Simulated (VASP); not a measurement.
Runs of VASP 6.6.1 on Ba3O. The structure is that of space group Pm-3m (No. 221), or close to it. The cells are those of the table. 

```tsv
task	potentials or basis	cell	k mesh	cutoff (eV)	second run	gap on the mesh (eV)	pressure (GPa)	relaxed volume (Å³/atom)
relaxation of cell and atoms	VASP PAW PBE potentials, release 64 (Ba_sv, O)	relaxed from a = 4.902 Å, 4 atoms	10 × 10 × 10	600	-	-	0.0	35.14
single point	VASP PAW PBE potentials, release 64 (Ba_sv, O)	a = 4.902 Å, 4 atoms	4 × 4 × 4	520	-	none	4.0	-
single point	VASP PAW PBE potentials, release 64 (Ba_sv, O_h)	a = 4.902 Å, 4 atoms	4 × 4 × 4	910	hard_potentials	none	4.0	-
relaxation of cell and atoms	VASP PAW PBE potentials, release 64 (Ba_sv, O)	relaxed from a = 5.096 Å, 4 atoms	10 × 10 × 10	600	-	-	0.0	(a)
single point	VASP PAW PBE potentials, release 64 (Ba_sv, O)	a = 5.096 Å, 4 atoms	10 × 10 × 10	520	-	none	0.7	-
```

Alike in all rows: level PBE; no spin polarisation; smearing gaussian 0.1 eV.

**Question.** Estimate the missing entries.

**Answer.** (a) 35.20.

Caveats: spin-orbit coupling is left out, which moves the levels of the heavy elements; the bands computed are all filled at some k points, so no gap is given (some runs); the volume moved by over 15 % at a fixed basis, so the end points are rough (some runs); the cutoff is under 1.25 times the usual one of these potentials, so pressure, stress and relaxed cells hold a basis-set (Pulay) error (some runs).

A k mesh can miss the band edges, and the runs leave out spin-orbit coupling on Ba.

A gap of «none» marks levels without a gap at the run's occupations.

Wall times with 4 atoms in the input: PBE single point (3 runs), 23 s to 2.5 min each; PBE cell relaxation (2 runs), 14 to 19 min each. They ran on one MPI rank of various AMD EPYC and Intel Xeon processors. Launch command: `mpirun -np 1 vasp_std > vasp.out`. The times give a sense of scale, and aren't a controlled comparison. The hosts were shared with other jobs.

Checking the settings:

The output of one of the VASP runs behind these results (Ba3O, PBE, 10×10×10 mesh) holds a warning:

```
Your highest band is occupied at some k-points! Unless you are
performing a calculation for an insulator or semiconductor, without
unoccupied bands, you have included TOO FEW BANDS!! Please increase
the parameter NBANDS in file INCAR to ensure that the highest band
is unoccupied at all k-points. It is always recommended to include
a few unoccupied bands to accelerate the convergence of
molecular-dynamics runs (even for insulators or semiconductors),
since the presence of unoccupied bands improves wavefunction
prediction and helps to suppress 'band-crossings'.
```

With 22 bands the highest one wasn't always empty. A run without an empty band can't tell whether further states should be occupied, and if they should, its results are off.

The run was repeated with this line in the INCAR, all else as before:

```
NBANDS = 31
```

The warning no longer appears.

|  | first run | second run |
| --- | --- | --- |
| energy per atom, σ → 0 (eV) | -2.6396 | -2.6441 |
| relaxed volume per atom (Å³) | 35.14 | 34.94 |

With the change the energy per atom falls by 0.0045 eV. As far as this setting goes, the second run's values are the better ones. But the second run ends far from its input cell, whose plane waves it kept, so it should be relaxed again from there. The other settings and the input cell are as before, and weren't tested.

Both runs used VASP 6.6.1, the later one in a build with local bug fixes that don't change this comparison. The second took 6.6 min on one core of an Intel Xeon 6975P-C, on a shared host.
